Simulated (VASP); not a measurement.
# Ni3Se2: melt and quench, part 6 of 10

Aim: melt Ni3Se2, cool it fast and look at the structure left behind. The start is a cell from a database of measured crystal structures.

VASP 6.6.1, plane waves and PAW; the level of theory is named at each step.

So far. Step 2 (Relax the host): The run ended after 16 ionic steps, 0.081 eV below its first step, once forces and stress met EDIFFG = -0.02. Step 3 (Relax the host again, on a new basis): The start already met the threshold, so nothing moved.

The database entry behind the starting cell has ideal inner coordinates that were not refined, so it need not match the best structure at ambient conditions.

## 5. Molecular dynamics, ensemble langevin, TEBEG 2500 (continued)

Level of this step: PBEsol, no spin polarisation; plane waves and PAW (Se, Ni) (VASP).

OUTCAR, selected parts (step 5):

```text
   NELECT =     336.0000    total number of electrons

 E-fermi :   6.5324

 k-point     1 :       0.0000    0.0000    0.0000
  band No.  band energies     occupation
    ...
    169       6.5208      1.02680
    170       6.5860      0.87606
    171       6.6159      0.80854
    172       6.6307      0.77553
    173       6.7176      0.59461
    174       6.8066      0.43742
    175       6.9029      0.30374
    176       6.9349      0.26738
    177       6.9789      0.22349
    178       7.0304      0.18027
    ...

  Total      -53.4218204    -66.5443924    -52.5654705     -3.2350219     -0.1423881      2.9609974
  in kB     -136.8348393   -170.4470415   -134.6413817     -8.2861965     -0.3647134      7.5843091
  external PRESSURE =    -147.3077542 kB  Pullay stress =       0.0000000 kB

 POSITION                                       TOTAL-FORCE (eV/Angst)
 -----------------------------------------------------------------------------------
     -0.04982     -0.36807      4.89653        -1.214207      0.406702      0.013642
      0.08470     -3.28763      6.91530        -0.209399      0.548779     -0.256091
     -4.19018      1.71434      7.58929        -0.247204      0.094632      0.252596
     -3.02994     -1.14905     11.01257         0.745464      0.948250     -0.795560
      2.93074      2.02321      8.88361         0.813769     -0.130470      1.216755
      2.64302     -2.46073     10.50166         0.670092      0.056567      0.563869
      0.36273      2.54149     10.52498        -0.800760     -0.226536     -0.004828
      0.40306     -0.58859     11.81168        -0.053821     -0.053737     -0.013795
     -5.81753      3.30580      5.11148        -0.892342      0.831293      0.754829
     -0.60414     -3.90918      3.80769         0.006172      0.894602     -1.004947
     -3.03607      1.46943      4.45229        -0.392575      0.735253     -0.289355
     -3.40304     -1.58040      7.09373        -0.056929     -0.257329     -0.066933
      2.90713      0.95047      4.23371         0.117669      0.470428     -0.177960
      2.96588     -1.07620      6.73069         1.062353     -0.321558      0.377190
     -0.68968     -2.88284     10.00898         1.858500     -2.128756      0.794716
     -0.12685      1.31345      7.87578        -1.459986     -0.241637     -0.275494
     -1.24929     -4.63966      8.11922         0.254005     -0.266607      0.257715
     -1.51051     -0.36265      6.99124         0.008831      0.577998     -0.405785
     -0.22241      4.68584     10.56848         0.441149     -0.024594      0.282240
     -4.56405     -1.30865      9.06271         0.132977     -0.266085      0.741296
      1.72291      2.21814      7.16056         0.096293      0.538564     -2.126808
      0.81880     -0.72521      6.89784         0.004924     -0.526018      0.991965
     -1.39054      2.90892      9.03836         0.330514      0.595859     -0.094089
     -2.02612     -1.77346      8.83985        -1.154611      0.650838      0.105897
[...]
-----------------------------------------------------------------------------------
    total drift:                               -0.013940     -0.084136     -0.024800

  FREE ENERGIE OF THE ION-ELECTRON SYSTEM (eV)
  ---------------------------------------------------
  free  energy   TOTEN  =      -205.5511149746 eV

  energy  without entropy=     -199.5590004957  energy(sigma->0) =     -202.55505774

[... 5 parts as in an earlier step ...]

[... 8 further parts left out ...]
```

Rows from the run:

```
time (fs)  T (K)  potential (meV/atom)
      2.0   2606                   0.0
     26.0   2493                   0.6
     50.0   1993                  48.2
     74.0   2169                  47.4
     98.0   2239                  19.4
    122.0   1810                  42.4
    146.0   1780                  29.4
    170.0   1347                  27.5
    192.0   1717                   3.8
    216.0   1491                   4.5
    240.0   1496                 -22.8
    264.0   1571                 -13.9
    288.0   1208                  -9.1
    312.0   1228                 -33.9
    336.0    999                 -41.5
    360.0    881                 -60.3
```

Mean square displacement at the end: Se 0.54 Å², Ni 1.00 Å².

Positions (Å) and forces (eV/Å) at 360.0 fs:

```xyz
40
Lattice="6.095 3.519 4.860 -6.095 3.519 4.860 0.000 -7.038 4.860" Properties=species:S:1:pos:R:3:forces:R:3 pbc="T T T"
Se   -0.050   -0.368    4.897   -1.214    0.407    0.014
Se    0.085   -3.288    6.915   -0.209    0.549   -0.256
Se   -4.190    1.714    7.589   -0.247    0.095    0.253
Se   -3.030   -1.149   11.013    0.745    0.948   -0.796
Se    2.931    2.023    8.884    0.814   -0.130    1.217
Se    2.643   -2.461   10.502    0.670    0.057    0.564
Se    0.363    2.541   10.525   -0.801   -0.227   -0.005
Se    0.403   -0.589   11.812   -0.054   -0.054   -0.014
Se   -5.818    3.306    5.111   -0.892    0.831    0.755
Se   -0.604   -3.909    3.808    0.006    0.895   -1.005
Se   -3.036    1.469    4.452   -0.393    0.735   -0.289
Se   -3.403   -1.580    7.094   -0.057   -0.257   -0.067
Se    2.907    0.950    4.234    0.118    0.470   -0.178
Se    2.966   -1.076    6.731    1.062   -0.322    0.377
Se   -0.690   -2.883   10.009    1.859   -2.129    0.795
Se   -0.127    1.313    7.876   -1.460   -0.242   -0.275
Ni   -1.249   -4.640    8.119    0.254   -0.267    0.258
Ni   -1.511   -0.363    6.991    0.009    0.578   -0.406
Ni   -0.222    4.686   10.568    0.441   -0.025    0.282
Ni   -4.564   -1.309    9.063    0.133   -0.266    0.741
Ni    1.723    2.218    7.161    0.096    0.539   -2.127
Ni    0.819   -0.725    6.898    0.005   -0.526    0.992
Ni   -1.391    2.909    9.038    0.331    0.596   -0.094
Ni   -2.026   -1.773    8.840   -1.155    0.651    0.106
Ni    1.290   -5.084    7.378   -0.307   -0.778    0.603
Ni    1.042   -2.548    4.917   -0.297    0.461   -0.571
Ni   -3.628    3.720    5.621    0.377   -0.501   -0.154
Ni   -2.630    1.077    9.843   -0.110   -0.906   -0.132
Ni    3.922    2.625    5.425   -0.760    1.205    1.114
Ni    2.993   -0.244    9.184    0.239   -0.831   -0.044
Ni   -1.173    5.427    8.440    0.699   -0.047   -1.665
Ni    0.608   -0.232    9.474   -0.563   -0.476   -0.176
Ni    0.026   -0.211    2.671    0.301   -0.273   -1.006
Ni   -1.170   -5.342    5.313   -0.234   -1.430    1.164
Ni   -1.221    1.797    5.772    0.598    0.192    0.047
Ni   -3.496   -3.768    7.877   -0.416    0.313   -0.062
Ni    3.936    1.082    7.150    0.429   -0.808    0.131
Ni   -1.113    1.246   12.004    0.315    0.172   -0.166
Ni    0.946    4.257    8.216    0.191    0.261    0.142
Ni    1.420   -2.631    8.651   -0.535    0.457   -0.091
```

This step gave:

```
electronic cycles                          : 1007
mean temperature over the second half      : 1347 K
mean potential energy over the second half : -5.098 eV/atom
```

Second half of the stage. The pair distribution g(r) by r; read off at these points:

```
r (Å)  Ni-Ni  Ni-Se  Se-Se
 0.04      0      0      0
 0.30      0      0      0
 0.64      0      0      0
 0.90      0      0      0
 1.16      0      0      0
 1.41      0      0      0
 1.76      0      0      0
 2.01  0.017  0.149      0
 2.27  0.925   4.10      0
 2.44   2.03   3.18  0.127
 2.61   1.87   1.61  0.111
 2.87   1.17   0.63  0.348
 3.13   1.13  0.659   1.62
 3.39  0.692  0.726   2.15
 3.73  0.991  0.885  0.957
 3.81   1.15  0.873  0.967
 3.99   1.05  0.984   1.21
 4.24  0.896   0.84  0.848
 4.59   1.29  0.956   1.47
 4.84  0.957   1.23  0.993
 5.01   1.17  0.938  0.956
 5.10   1.05  0.977  0.756
 5.36   1.03   1.06  0.727
 5.70  0.904  0.897  0.838
 5.96  0.989  0.966   1.00
```

Beyond half the shortest lattice vector, 4.3 Å, g(r) counts periodic images.

From every step, with the plain mean of all displacements taken off; figures from the saved frames alone differ a little. Mean square displacement against time:

```
time (fs)  Se (Å²)  Ni (Å²)
       10    0.008   0.0102
       20   0.0280   0.0384
       30    0.056   0.0823
       40   0.0904    0.138
       50    0.130    0.192
       60    0.167    0.234
       70    0.206    0.267
       80    0.237    0.304
       90    0.251    0.344
      100    0.260    0.381
      110    0.269    0.425
      120    0.278    0.472
      130    0.281     0.51
      140    0.281    0.548
      150    0.283    0.585
      160    0.282    0.617
      170    0.283    0.640
      180    0.290    0.658
      190    0.303    0.678
      200    0.320    0.703
      210    0.341    0.737
      220    0.357    0.763
      230    0.368    0.787
      240    0.376    0.808
      250    0.384    0.826
      260    0.397    0.839
      270    0.416    0.852
      280    0.434    0.859
      290    0.450    0.868
      300    0.467    0.890
      310    0.482    0.915
      320    0.500    0.937
      330    0.519    0.953
      340    0.535    0.969
      350    0.545    0.983
```

Wall times in the study that this comes from, which may hold more runs than are used here (VASP, Ni3Se2), all on 4 MPI ranks of AMD EPYC 9R14 (Zen 4), shared host:

| run | level | atoms | k-mesh | cutoff | runs | wall time |
| --- | --- | --- | --- | --- | --- | --- |
| cell relaxation | PBEsol, spin-polarised | 5 | 5×5×5 | 360 eV | 2 | 10 to 84 s each |
| dynamics of 150 steps | PBEsol | 40 | 2×2×2 | 230 eV | 1 | 32 min |
| dynamics of 180 steps | PBEsol | 40 | 2×2×2 | 230 eV | 1 | 47 min |
| dynamics of 72 steps | PBEsol | 40 | 2×2×2 | 230 eV | 1 | 14 min |
| relaxation of atoms | PBEsol | 40 | 2×2×2 | 300 eV | 1 | 2.9 min |
| SCF and DOS | PBEsol | 40 | 2×2×2 | 300 eV | 1 | 1.8 min |

Unfinished runs aren't counted, among them the first leg of a relaxation that had to be continued: 31 min for Ni3Se2.

(Continued in part 7 of 10.)

[Lines on the potential files, build, host, timing and source positions are cut from VASP's logs without a mark.]

[Logs are printed without paths, hosts, clocks, repeated set-up lines and the standing remarks that a program may print on its own settings, such as how far it seeks lower states.]

[Hosts, paths, dates, database ids (printed as entryN), source tags and the programs' standing remarks are cut or masked in the printed files.]

[Runs that stopped without an error message from VASP are left out.]
